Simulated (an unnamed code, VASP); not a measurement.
# TiTe2: VASP beside the unnamed code, part 2 of 3

One calculation is typed for both programs; each brings its own data sets. How far apart do they land? The cell is taken from a series of runs on this material, whose earlier steps may have relaxed, scaled, displaced or heated it; both programs get it as it stands.

VASP 6.6.1 and the unnamed code.

So far: The starting structure; the unnamed code: zone-centre phonons, PBE, pair 1.

### Step 3. VASP: zone-centre phonons, PBE, pair 1

Level of this step: PBE, no spin polarisation; plane waves and PAW (Ti_sv, Te) (VASP).

The same cell, functional, mesh and smearing now go to VASP, with its own data sets.

Lines of VASP's logs that name or quote its potential files are left out.

INCAR

```
SYSTEM = TiTe2
PREC = Accurate
ENCUT = 500
EDIFF = 1E-08
NELM = 120
ISMEAR = 0
SIGMA = 0.01
LREAL = .FALSE.
ALGO = Normal
GGA = PE
NBANDS = 18
LASPH = .TRUE.
LORBIT = 11
LWAVE = .FALSE.
LCHARG = .FALSE.
ISIF = 2
LDIPOL = .TRUE.
IDIPOL = 3
DIPOL = 0.5 0.5 0.323
LVHAR = .TRUE.
IBRION = 8
GGA_COMPAT = .FALSE.
NELMDL = -8
KPAR = 2
```

POSCAR

```
TiTe2
1.0
    3.6729112144      0.0000000000      0.0000000000
   -1.8364556072      3.2457494057      0.0000000000
    0.0000000000      0.0000000000     31.0000000000
Ti Te
1 2
Direct
    0.3356562825      0.6713125649      0.3225806452
    0.6655051921      0.3310103841      0.3805828190
    0.6655051921      0.3310103841      0.2645784713
```

KPOINTS

```
Automatic mesh
0
Gamma
12 12 1
0 0 0
```

The projector-augmented-wave data sets are Ti_sv and Te (PBE family, release 64).

Started as:

```
mpirun -np 2 vasp_std
```

Numbers of over 12 decimals in the logs are rounded to 6 here.

Output:

```text
[banner, memory and clock lines left out]
running    2 mpi-ranks, on    1 nodes
 distrk:  each k-point on    1 cores,    2 groups
 distr:  one band on    1 cores,    1 groups

 POSCAR found type information on POSCAR TiTe
 POSCAR found :  2 types and       3 ions
 LDA part: xc-table for (Slater+PW92), standard interpolation
 POSCAR, INCAR and KPOINTS ok, starting setup
 FFT: planning ... GRIDC
 FFT: planning ... GRID_SOFT
 FFT: planning ... GRID
 WAVECAR not read
 entering main loop
       N       E                     dE             d eps       ncg     rms          rms(c)
DAV:   1     0.146660076715E+03    0.14666E+03   -0.99514E+03  1892   0.939E+02
DAV:   2     0.144658403660E+01   -0.14521E+03   -0.14276E+03  2068   0.219E+02
DAV:   3    -0.169641160624E+02   -0.18411E+02   -0.18271E+02  2880   0.710E+01
DAV:   4    -0.180437841997E+02   -0.10797E+01   -0.10749E+01  2112   0.167E+01
DAV:   5    -0.181508240916E+02   -0.10704E+00   -0.10695E+00  2384   0.415E+00
DAV:   6    -0.181519139975E+02   -0.10899E-02   -0.10897E-02  2128   0.522E-01
DAV:   7    -0.181519438442E+02   -0.29847E-04   -0.29846E-04  2386   0.822E-02
DAV:   8    -0.181519440976E+02   -0.25345E-06   -0.25336E-06  2160   0.812E-03    0.120E+01
DAV:   9    -0.186687490234E+02   -0.51680E+00   -0.40280E+01  1862   0.395E+01    0.168E+01
DAV:  10    -0.164450315470E+02    0.22237E+01   -0.48394E+01  2042   0.390E+01    0.661E+00
DAV:  11    -0.159795324096E+02    0.46550E+00   -0.14895E+00  1772   0.849E+00    0.299E+00
DAV:  12    -0.158870074157E+02    0.92525E-01   -0.10875E+00  2220   0.684E+00    0.159E+00
DAV:  13    -0.158817135470E+02    0.52939E-02   -0.27295E-01  1746   0.412E+00    0.944E-01
DAV:  14    -0.158733903519E+02    0.83232E-02   -0.60848E-02  1672   0.191E+00    0.243E-01
[...]
DAV:  26    -0.158733175291E+02   -0.85333E-06   -0.25621E-08  1620   0.902E-04    0.608E-04
DAV:  27    -0.158733195874E+02   -0.20583E-05   -0.56673E-08  1546   0.120E-03    0.540E-04
DAV:  28    -0.158733201279E+02   -0.54055E-06   -0.63219E-09  1460   0.387E-04    0.770E-04
DAV:  29    -0.158733206561E+02   -0.52816E-06   -0.40115E-09  1358   0.328E-04    0.224E-04
DAV:  30    -0.158733208125E+02   -0.15639E-06   -0.11960E-09  1412   0.255E-04    0.699E-05
DAV:  31    -0.158733208935E+02   -0.81053E-07   -0.10174E-10  1228   0.159E-04    0.300E-05
DAV:  32    -0.158733209103E+02   -0.16772E-07    0.70089E-10   934   0.636E-05    0.410E-05
DAV:  33    -0.158733209139E+02   -0.35875E-08    0.81915E-10   876   0.413E-05
   1 F= -.15873321E+02 E0= -.15873268E+02  d E =-.105681E-03
 Linear response reoptimize wavefunctions to high precision
DAV:   1    -0.158733209179E+02   -0.39981E-08    0.82732E-10  1138   0.324E-05
DAV:   2    -0.158733209178E+02    0.45475E-10    0.85060E-10   884   0.113E-05
 Linear response DOF=           6
 Linear response progress:
  Degree of freedom:   1/  6
       N       E                     dE             d eps       ncg     rms          rms(c)
RMM:   1    -0.739004917927E+00   -0.73900E+00    0.87720E+00  2700   0.131E+02
RMM:   2    -0.702401358108E+00    0.36604E-01   -0.35485E-01  4411   0.465E+00    0.205E-01
RMM:   3    -0.699927281972E+00    0.24741E-02   -0.21668E-02  4982   0.959E-01    0.108E-01
RMM:   4    -0.700343540811E+00   -0.41626E-03   -0.16387E-02  5642   0.474E-01    0.400E-02
RMM:   5    -0.701791833644E+00   -0.14483E-02   -0.95350E-04  5767   0.152E-01    0.182E-02
RMM:   6    -0.702425716948E+00   -0.63388E-03   -0.25493E-04  5565   0.692E-02    0.123E-02
RMM:   7    -0.702412056189E+00    0.13661E-04   -0.44065E-05  5688   0.332E-02    0.280E-03
RMM:   8    -0.702333600098E+00    0.78456E-04   -0.24505E-05  6226   0.153E-02    0.139E-03
RMM:   9    -0.702370217431E+00   -0.36617E-04   -0.29066E-05  6421   0.694E-03    0.275E-04
RMM:  10    -0.702371565091E+00   -0.13477E-05   -0.21063E-05  6535   0.345E-03    0.270E-04
RMM:  11    -0.702384461664E+00   -0.12897E-04   -0.97637E-06  5947   0.218E-03    0.938E-05
[...]
RMM:   4    -0.699494524848E+00   -0.45995E-03   -0.16777E-02  3188   0.491E-01    0.577E-02
RMM:   5    -0.700101277045E+00   -0.60675E-03   -0.96898E-04  3135   0.172E-01    0.371E-02
RMM:   6    -0.701318405227E+00   -0.12171E-02   -0.26736E-04  3122   0.795E-02    0.134E-02
RMM:   7    -0.701707384881E+00   -0.38898E-03   -0.45088E-05  3281   0.376E-02    0.691E-03
RMM:   8    -0.701490542990E+00    0.21684E-03   -0.13134E-05  3421   0.179E-02    0.139E-03
RMM:   9    -0.701473683112E+00    0.16860E-04   -0.34168E-06  3636   0.857E-03    0.805E-04
RMM:  10    -0.701489238987E+00   -0.15556E-04   -0.14795E-06  3726   0.352E-03    0.466E-04
RMM:  11    -0.701504928515E+00   -0.15690E-04   -0.39102E-07  3474   0.191E-03    0.880E-05
RMM:  12    -0.701511165935E+00   -0.62374E-05   -0.26845E-08  3552   0.110E-03    0.107E-04
RMM:  13    -0.701507625091E+00    0.35408E-05   -0.66590E-08  3654   0.621E-04    0.168E-05
RMM:  14    -0.701508357885E+00   -0.73279E-06   -0.41708E-08  3664   0.372E-04    0.676E-06
RMM:  15    -0.701508453625E+00   -0.95740E-07   -0.46487E-08  3709   0.230E-04    0.566E-06
RMM:  16    -0.701508639673E+00   -0.18605E-06   -0.44939E-08  3705   0.157E-04    0.306E-06
RMM:  17    -0.701509037850E+00   -0.39818E-06   -0.22976E-08  3413   0.119E-04    0.976E-06
[...]
RMM:  14    -0.717940897394E+00   -0.84275E-06   -0.53227E-06  3368   0.334E-03    0.220E-04
[...]
RMM:  18    -0.717931420376E+00    0.14934E-05   -0.15339E-06  3522   0.130E-03    0.366E-05
RMM:  19    -0.717930910532E+00    0.50984E-06   -0.16228E-06  3629   0.110E-03    0.429E-05
RMM:  20    -0.717930957890E+00   -0.47358E-07   -0.13709E-06  3412   0.958E-04    0.888E-05
RMM:  21    -0.717930372630E+00    0.58526E-06   -0.11826E-06  3214   0.892E-04    0.476E-05
RMM:  22    -0.717930377895E+00   -0.52644E-08   -0.95181E-07  3483   0.761E-04    0.517E-05
RMM:  23    -0.717930413753E+00   -0.35858E-07   -0.83540E-07  3395   0.674E-04    0.547E-05
RMM:  24    -0.717930477103E+00   -0.63350E-07   -0.73760E-07  3341   0.604E-04    0.577E-05
RMM:  25    -0.717930507327E+00   -0.30224E-07   -0.63025E-07  3253   0.546E-04    0.588E-05
 first order change of Fermi-energy  -0.47657E-01
 force on displaced ion       1 direction 3 :   0.000   0.009 -25.821
 Linear response progress:
  Degree of freedom:   4/  6
       N       E                     dE             d eps       ncg     rms          rms(c)
RMM:   1    -0.413405502262E-01   -0.41341E-01    0.13734E-02  6427   0.102E+00
RMM:   2    -0.404968058377E-01    0.84374E-03   -0.35067E-03  5485   0.319E-01    0.798E-02
RMM:   3    -0.407293925933E-01   -0.23259E-03   -0.75202E-04  6293   0.122E-01    0.447E-02
RMM:   4    -0.408258975037E-01   -0.96505E-04   -0.13841E-04  6761   0.484E-02    0.325E-02
RMM:   5    -0.410126110823E-01   -0.18671E-03   -0.45050E-05  5726   0.355E-02    0.381E-03
RMM:   6    -0.410108806389E-01    0.17304E-05   -0.12060E-05  6793   0.148E-02    0.328E-03
RMM:   7    -0.410069983593E-01    0.38823E-05   -0.32135E-06  6637   0.702E-03    0.148E-03
RMM:   8    -0.410070671171E-01   -0.68758E-07   -0.25353E-06  6540   0.380E-03    0.518E-04
RMM:   9    -0.410081087805E-01   -0.10417E-05   -0.97320E-07  7017   0.184E-03    0.297E-04
RMM:  10    -0.410082159943E-01   -0.10721E-06    0.77803E-07  7179   0.901E-04    0.158E-04
RMM:  11    -0.410082393178E-01   -0.23323E-07   -0.18681E-07  7136   0.456E-04    0.567E-05
RMM:  12    -0.410082372619E-01    0.20559E-08    0.24409E-07  7179   0.253E-04    0.231E-05
RMM:  13    -0.410082495027E-01   -0.12241E-07   -0.15469E-08  7236   0.135E-04    0.101E-05
RMM:  14    -0.410082477937E-01    0.17090E-08    0.35849E-08  7168   0.746E-05    0.281E-06
 first order change of Fermi-energy  -0.35734E-03
 force on displaced ion       2 direction 1 :  -1.609   0.017  -0.003
 Linear response progress:
  Degree of freedom:   5/  6
       N       E                     dE             d eps       ncg     rms          rms(c)
RMM:   1    -0.419355923398E-01   -0.41936E-01    0.15081E-02  3709   0.104E+00
RMM:   2    -0.409558188763E-01    0.97977E-03   -0.36739E-03  3204   0.321E-01    0.777E-02
RMM:   3    -0.411749883663E-01   -0.21917E-03   -0.75292E-04  3577   0.123E-01    0.426E-02
RMM:   4    -0.412678596404E-01   -0.92871E-04   -0.14536E-04  3851   0.522E-02    0.333E-02
RMM:   5    -0.414106486038E-01   -0.14279E-03   -0.39791E-05  3180   0.419E-02    0.216E-02
RMM:   6    -0.414440444406E-01   -0.33396E-04   -0.19905E-05  3195   0.334E-02    0.582E-03
RMM:   7    -0.414444133200E-01   -0.36888E-06   -0.77450E-06  3943   0.132E-02    0.380E-03
RMM:   8    -0.414417772510E-01    0.26361E-05   -0.20563E-06  4087   0.485E-03    0.186E-03
RMM:   9    -0.414399248818E-01    0.18524E-05   -0.11383E-06  3882   0.256E-03    0.316E-04
RMM:  10    -0.414400021419E-01   -0.77260E-07   -0.42080E-06  4135   0.128E-03    0.244E-04
RMM:  11    -0.414403378860E-01   -0.33574E-06    0.13657E-06  4133   0.663E-04    0.664E-05
RMM:  12    -0.414404656365E-01   -0.12775E-06   -0.65014E-07  4183   0.350E-04    0.283E-05
RMM:  13    -0.414405051095E-01   -0.39473E-07    0.59358E-07  4176   0.190E-04    0.152E-05
RMM:  14    -0.414405156593E-01   -0.10550E-07   -0.24496E-07  4195   0.103E-04    0.584E-06
RMM:  15    -0.414405241102E-01   -0.84508E-08    0.98262E-08  4122   0.585E-05    0.254E-06
 first order change of Fermi-energy   0.41175E+00
 force on displaced ion       2 direction 2 :   0.000  -2.181  -0.035
 Linear response progress:
  Degree of freedom:   6/  6
       N       E                     dE             d eps       ncg     rms          rms(c)
RMM:   1    -0.111886200647E+00   -0.11189E+00   -0.89593E-02  3340   0.223E+00
RMM:   2    -0.809269632308E-01    0.30959E-01   -0.17971E-02  3314   0.560E-01    0.270E-01
RMM:   3    -0.775469646392E-01    0.33800E-02   -0.17756E-02  3223   0.470E-01    0.213E-01
[... 11 lines left out ...]
RMM:  15    -0.752364386911E-01    0.33893E-06   -0.73072E-07  3687   0.582E-04    0.773E-05
RMM:  16    -0.752359839450E-01    0.45475E-06   -0.49738E-07  3810   0.376E-04    0.451E-05
RMM:  17    -0.752351575689E-01    0.82638E-06   -0.49775E-07  3919   0.201E-04    0.351E-05
RMM:  18    -0.752340268917E-01    0.11307E-05   -0.14613E-07  3567   0.190E-04    0.231E-05
RMM:  19    -0.752338492985E-01    0.17759E-06    0.13012E-08  4042   0.759E-05    0.160E-05
RMM:  20    -0.752335973456E-01    0.25195E-06   -0.50378E-08  3708   0.525E-05    0.769E-06
RMM:  21    -0.752334817149E-01    0.11563E-06   -0.47389E-08  3788   0.331E-05    0.504E-06
RMM:  22    -0.752334864640E-01   -0.47491E-08   -0.38513E-08  3905   0.192E-05    0.408E-06
 first order change of Fermi-energy   0.38811E+00
 force on displaced ion       2 direction 3 :   0.000   0.016  -3.669
 Linear response finished
```

OUTCAR, selected parts (step 3):

```text
ion  position               nearest neighbor table
   1  0.336  0.671  0.323-   2 2.80   3 2.80   2 2.80   2 2.80   3 2.80   3 2.80
   2  0.666  0.331  0.381-   1 2.80   1 2.80   1 2.80   3 3.60
   3  0.666  0.331  0.265-   1 2.80   1 2.80   1 2.80   2 3.60

  LATTYP: Found a base centered orthorhombic cell.
 ALAT       =     3.6729112144
 B/A-ratio  =     1.7673987833
 C/A-ratio  =     8.4401713492

 Subroutine GETGRP returns: Found  4 space group operations
 (whereof  2 operations were pure point group operations)

The static configuration has the point symmetry C_1h.
 The point group associated with its full space group is C_2v.

 Found     43 irreducible k-points:

   k-points           NKPTS =     43   k-points in BZ     NKDIM =     43   number of bands    NBANDS=     18

   dimension x,y,z NGX =    28 NGY =   28 NGZ =  240
   dimension x,y,z NGXF=    56 NGYF=   56 NGZF=  480

   ENCUT  =  500.0 eV  36.75 Ry    6.06 a.u.   6.70  6.80 56.52*2*pi/ulx,y,z

   NELECT =      24.0000    total number of electrons

 k-points in reciprocal lattice and weights: Automatic mesh
   0.00000000  0.00000000  0.00000000       0.007
   0.08333333  0.00000000  0.00000000       0.028
   0.16666667  0.00000000  0.00000000       0.028
   0.25000000  0.00000000  0.00000000       0.028
   0.33333333  0.00000000  0.00000000       0.028
   0.41666667  0.00000000  0.00000000       0.028
   0.50000000  0.00000000  0.00000000       0.014
   0.00000000  0.08333333  0.00000000       0.014
   0.08333333  0.08333333  0.00000000       0.028
[...]
0.16666667  0.41666667  0.00000000       0.014
   0.00000000  0.50000000  0.00000000       0.007

 dipolmoment           0.000000      0.000000     -0.000000 electrons x Angstroem

 average (electrostatic) potential at core
       1 -83.8664       2 -96.3714       3 -96.3714

  Total        0.7374971      0.2766471      0.0393145      0.0000000      0.0000000      0.0000000
  in kB        3.1973031      1.1993600      0.1704418      0.0000000      0.0000000      0.0000000
  external PRESSURE =       1.5223683 kB  Pullay stress =       0.0000000 kB

  energy-cutoff  :      500.00
  volume of cell :      369.56
      direct lattice vectors                 reciprocal lattice vectors
     3.672911214  0.000000000  0.000000000     0.272263592  0.154047629  0.000000000
    -1.836455607  3.245749406  0.000000000     0.000000000  0.308095258  0.000000000
     0.000000000  0.000000000 31.000000000     0.000000000  0.000000000  0.032258065

 POSITION                                       TOTAL-FORCE (eV/Angst)
 -----------------------------------------------------------------------------------
      0.00000      2.17891     10.00000         0.000000      0.000443      0.000000
      1.83646      1.07438     11.79807         0.000000     -0.000221      0.014507
      1.83646      1.07438      8.20193         0.000000     -0.000221     -0.014507
 -----------------------------------------------------------------------------------
    total drift:                               -0.000000      0.000673     -0.000021

 Eigenvectors and eigenvalues of the dynamical matrix
 ----------------------------------------------------

   1 f  =   11.631661 THz    73.083879 2PiTHz  387.990433 cm-1    48.104661 meV
             X         Y         Z           dx          dy          dz
      0.000000  2.178912 10.000000    -0.000000   -0.000000    0.987828
      1.836456  1.074377 11.798067     0.000000    0.001006   -0.109985
      1.836456  1.074377  8.201933     0.000000   -0.001006   -0.109985

   2 f  =    5.341733 THz    33.563099 2PiTHz  178.181037 cm-1    22.091623 meV
             X         Y         Z           dx          dy          dz
      0.000000  2.178912 10.000000     0.000000   -0.908230   -0.000000
      1.836456  1.074377 11.798067    -0.000000    0.293161    0.040192
      1.836456  1.074377  8.201933    -0.000000    0.293161   -0.040192

   3 f  =    4.589859 THz    28.838938 2PiTHz  153.101233 cm-1    18.982125 meV
             X         Y         Z           dx          dy          dz
      0.000000  2.178912 10.000000     0.917924    0.000000    0.000000
      1.836456  1.074377 11.798067    -0.280550   -0.000000    0.000000
      1.836456  1.074377  8.201933    -0.280550   -0.000000   -0.000000

   4 f  =    4.421282 THz    27.779735 2PiTHz  147.478095 cm-1    18.284945 meV
             X         Y         Z           dx          dy          dz
      0.000000  2.178912 10.000000     0.000000   -0.049368   -0.000000
      1.836456  1.074377 11.798067    -0.000000    0.020312   -0.705952
      1.836456  1.074377  8.201933    -0.000000    0.020312    0.705952

   5 f  =    1.855417 THz    11.657929 2PiTHz   61.890048 cm-1     7.673385 meV
             X         Y         Z           dx          dy          dz
      0.000000  2.178912 10.000000    -0.000000   -0.000000    0.001977
      1.836456  1.074377 11.798067     0.000000   -0.707101    0.002408
      1.836456  1.074377  8.201933    -0.000000    0.707101    0.002408

   6 f  =    1.687042 THz    10.600000 2PiTHz   56.273676 cm-1     6.977044 meV
             X         Y         Z           dx          dy          dz
      0.000000  2.178912 10.000000     0.000000   -0.000000   -0.000000
      1.836456  1.074377 11.798067    -0.707107   -0.000000   -0.000000
      1.836456  1.074377  8.201933     0.707107    0.000000   -0.000000

   7 f/i=    0.003537 THz     0.022224 2PiTHz    0.117985 cm-1     0.014628 meV
             X         Y         Z           dx          dy          dz
      0.000000  2.178912 10.000000     0.396757   -0.000000   -0.000000
      1.836456  1.074377 11.798067     0.649070   -0.000000   -0.000000
      1.836456  1.074377  8.201933     0.649070   -0.000000   -0.000000

   8 f/i=    0.108096 THz     0.679187 2PiTHz    3.605695 cm-1     0.447049 meV
             X         Y         Z           dx          dy          dz
      0.000000  2.178912 10.000000    -0.000000   -0.415549    0.000000
      1.836456  1.074377 11.798067    -0.000000   -0.643151   -0.003975
      1.836456  1.074377  8.201933    -0.000000   -0.643151    0.003975

   9 f/i=    3.002012 THz    18.862196 2PiTHz  100.136334 cm-1    12.415317 meV
             X         Y         Z           dx          dy          dz
      0.000000  2.178912 10.000000    -0.000000    0.000000   -0.155536
      1.836456  1.074377 11.798067    -0.000000   -0.002596   -0.698497
      1.836456  1.074377  8.201933    -0.000000    0.002596   -0.698497

 ELASTIC MODULI CONTR FROM IONIC RELAXATION (kBar)
 Direction    XX          YY          ZZ          XY          YZ          ZX
 --------------------------------------------------------------------------------
 XX         -49.3186    -13.2854    -82.4745     -0.0000     -0.0000     -0.0000
 YY         -13.2854    -30.6589    -84.3767      0.0000      0.0000      0.0000
 ZZ         -82.4745    -84.3767   -280.6026     -0.0000     -0.0000      0.0000
 XY          -0.0000      0.0000     -0.0000    -26.8395      0.0000      0.0000
 YZ          -0.0000      0.0000     -0.0000      0.0000    -50.2980     -0.0000
 ZX          -0.0000      0.0000      0.0000      0.0000     -0.0000    -32.0312
 --------------------------------------------------------------------------------

 vacuum level on the upper side and lower side of the slab         2.549         2.549
```

This run has no spin polarisation, so a moment on Ti, if there is one, isn't seen. Energies printed during the response cycles are not total energies of the cell.

### Step 4. Comparison

Known differences besides the potentials themselves: the unnamed code cuts the interaction across the vacuum, VASP repeats the sheet with a dipole correction (LDIPOL); the data sets hold 44 valence electrons in the unnamed code (on its PAW soft_1 files) and 24 in VASP; the cutoff is 420 eV in the unnamed code and 500 eV in VASP. Total energies have different zeros and are not compared.

The two programs side by side:

| quantity | unnamed code | VASP | difference |
| --- | --- | --- | --- |
| frequency 9 of the sorted lists (cm⁻¹) | 259.8 | 388.0 | -128.2 |

That frequency is where the two lists differ most. Here are all the zone-centre modes by rising frequency (cm⁻¹; imaginary ones negative). Three are rigid translations and should lie at zero:

| program | modes |
| --- | --- |
| unnamed code | 0.0, 0.0, 0.0, 56.5, 62.0, 147.4, 152.1, 188.2, 259.8 |
| VASP | -100.1, -3.6, -0.1, 56.3, 61.9, 147.5, 153.1, 178.2, 388.0 |

Not compared: the zone-centre modes one by one (VASP has an acoustic mode far from zero). Where the cell holds vacuum, a pressure given here is an average over it and none of the material.

### Correction: the dipole correction in a response run

The input of VASP's phonon run in step 3 combines linear response (IBRION = 8) with the dipole correction (LDIPOL). VASP doesn't warn of that, but in this version the combination can spoil the modes that move atoms along the normal. The modes show it: a free slab can be moved in any direction at no cost, so three of them must be zero, yet only two lie within 10 cm⁻¹ of zero.

The rerun leaves the dipole correction out. Changes to INCAR:

```diff
-LDIPOL = .TRUE.
-IDIPOL = 3
-DIPOL = 0.5 0.5 0.323
-LVHAR = .TRUE.
-KPAR = 2
+KPAR = 16
```

KPAR shares the k points among the ranks. The runs of the test:

| run | LDIPOL |
| --- | --- |
| first run | on |
| rerun | off |
| finite displacements | on |

The modes in cm⁻¹, with imaginary ones negative and each column sorted, so that a row need not be the same vibration throughout:

| no. | first run | rerun | finite displacements | unnamed code, unchanged |
| --- | --- | --- | --- | --- |
| 1 | -100.1 | -3.6 | -0.7 | 0.0 |
| 2 | -3.6 | -0.1 | -0.7 | 0.0 |
| 3 | -0.1 | 0.0 | 0.0 | 0.0 |
| 4 | 56.3 | 56.3 | 56.3 | 56.5 |
| 5 | 61.9 | 61.9 | 61.7 | 62.0 |
| 6 | 147.5 | 147.5 | 146.5 | 147.4 |
| 7 | 153.1 | 153.0 | 154.7 | 152.1 |
| 8 | 178.2 | 178.2 | 165.7 | 188.2 |
| 9 | 388.0 | 259.9 | 259.7 | 259.8 |

Finite displacements (IBRION = 6) are an independent check, and do work with the dipole correction. Row by row, the rerun and that check differ most at no. 8 (178.2 against 165.7 cm⁻¹). Where the two methods differ, the frequency stays in doubt. The first run was on 2 MPI ranks of AMD EPYC 7R43 (Zen 3), shared host. The new runs used another build of VASP 6.6.1, on 16 MPI ranks of AMD EPYC (Zen 4) in a virtual machine, shared host.

Row by row, the first run and the rerun differ most at no. 1 (-100.1 against -3.6 cm⁻¹) and no. 9 (388.0 against 259.9 cm⁻¹). Row by row, the rerun and the unnamed code differ most at no. 8 (178.2 against 188.2 cm⁻¹). These values supersede the first ones. Other numbers and conclusions above still rest on the first settings, and may be off too.

(Continued in part 3 of 3.)

[Lines on the potential files, build, host, timing and source positions are cut from VASP's logs without a mark.]

[Logs are printed without paths, hosts, clocks, repeated set-up lines and the standing remarks that a program may print on its own settings, such as how far it seeks lower states.]

[Hosts, paths, dates, database ids (printed as entryN), source tags and the programs' standing remarks are cut or masked in the printed files.]

[VASP runs that did not converge can be left out without a line of their own.]
